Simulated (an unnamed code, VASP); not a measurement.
**One calculation of InTe4, two programs**

The input INCAR:

```
SYSTEM = InTe4
  PREC = Accurate
  ENCUT = 600
  EDIFF = 1E-6
  ISMEAR = 0
  SIGMA = 0.1
  LREAL = .False.
  LASPH = .True.
  NELM = 80
  ALGO = Normal
  ISIF = 3
  LWAVE = .False.
  LCHARG = .False.
  GGA = PE
  IBRION = 2
  NSW = 90
  EDIFFG = -0.04
```

Contents of KPOINTS:

```
regular mesh
0
Gamma
  4 4 2
  0 0 0
```

The input POSCAR:

```
InTe4
1.0
    4.3819805500      0.0000000000      0.0000000000
    0.0000000000      4.3819805500      0.0000000000
    0.0000000000      0.0000000000      8.8531901500
In Te
1 4
Direct
    0.5000000000      0.5000000000      0.5000000000
    0.5000000000      0.5000000000      0.8671892100
    0.5000000000      0.5000000000      0.1328107900
    0.0000000000      0.0000000000      0.1503115300
    0.0000000000      0.0000000000      0.8496884700
```

Input for the unnamed code:

```yaml
crystal:
  lattice:
    - [4.38198055, 0.0, 0.0]
    - [0.0, 4.38198055, 0.0]
    - [0.0, 0.0, 8.85319015]
  atoms:
    - { symbol: In, position: [0.5, 0.5, 0.5] }
    - { symbol: Te, position: [0.5, 0.5, 0.86718921] }
    - { symbol: Te, position: [0.5, 0.5, 0.13281079] }
    - { symbol: Te, position: [0.0, 0.0, 0.15031153] }
    - { symbol: Te, position: [0.0, 0.0, 0.84968847] }
basis:
  ecutwfc: 420
kpoints:
  mp_grid: { grid: [4, 4, 2] }
hamiltonian:
  xc: pbe
scf:
  occupations: { method: gaussian, width: 0.1 }
  lower_state_search: "off"
output:
  forces: true
  stress: true
  eigenvalues: true
relax:
  adjacent_minimum: "off"
  f_tol: 0.04
  max_steps: 70
  cell: { stress_tol: 0.4 }
```

Alike in both runs: task relaxation of cell and atoms; functional PBE; k mesh 4 × 4 × 2; occupations gaussian, width 0.1 eV; no spin polarisation.

```csv
,VASP,unnamed code
version,VASP 6.6.1,unnamed code
potentials or method,"VASP PAW PBE potentials, release 64 (In_d, Te)","scalar-relativistic, plane waves, PAW"
plane-wave cutoff (eV),600,420
valence electrons in the cell,37,77
```

VASP gave:

| Quantity | Value |
| --- | --- |
| gap on the k mesh at the Fermi level, each at its own relaxed structure (eV) | none |
| relaxed volume (Å³/atom) | 36.47 |
| relaxed length of the cell vector where the two differ most in proportion (Å) | 9.397 |

Task: Which values does the unnamed code return?

Result: gap on the k mesh at the Fermi level, each at its own relaxed structure (eV): none; relaxed volume (Å³/atom): 36.60; relaxed length of the cell vector where the two differ most in proportion (Å): 9.411.

A gap of «none» marks a metal or a gap that the smearing closes. VASP's potentials hold 37 valence electrons a cell and the unnamed code's 77, so a difference there can come from the potentials and not from the codes.

Neither program's run includes spin-orbit coupling. Noted on VASP's run: too few bands were computed for a metal, which may touch its energy and stress.

How long it took:

- unnamed code: 39 s of wall time on 1 thread of an Intel Xeon 6975P-C (Granite Rapids), started by `dft run input.yaml --threads 1 --pin off --max-ram 2560MiB --backend cpu --events-out ev --progress --plain --runs-dir out`.

Each time is that of a single run on a shared host, so it is rough. The unnamed code's time covers its whole relaxation, of 11 steps. The unnamed code was a development build.

Refining the calculation:

The output of the VASP run above holds a warning:

```
Your highest band is occupied at some k-points! Unless you are
performing a calculation for an insulator or semiconductor, without
unoccupied bands, you have included TOO FEW BANDS!! Please increase
the parameter NBANDS in file INCAR to ensure that the highest band
is unoccupied at all k-points. It is always recommended to include
a few unoccupied bands to accelerate the convergence of
molecular-dynamics runs (even for insulators or semiconductors),
since the presence of unoccupied bands improves wavefunction
prediction and helps to suppress 'band-crossings'.
```

With 22 bands the highest one wasn't always empty. A run without an empty band can't tell whether further states should be occupied, and if they should, its results are off.

The run was repeated with this line in the INCAR, and nothing else changed:

```
NBANDS = 31
```

The warning no longer appears.

|  | first run | second run |
| --- | --- | --- |
| relaxed volume per atom (Å³) | 36.47 | 36.54 |
| relaxed length of the third cell vector (Å) | 9.397 | 9.405 |

Here the values hardly move, which could only be known by checking.

Both runs used VASP 6.6.1, the later one in a build with local bug fixes.
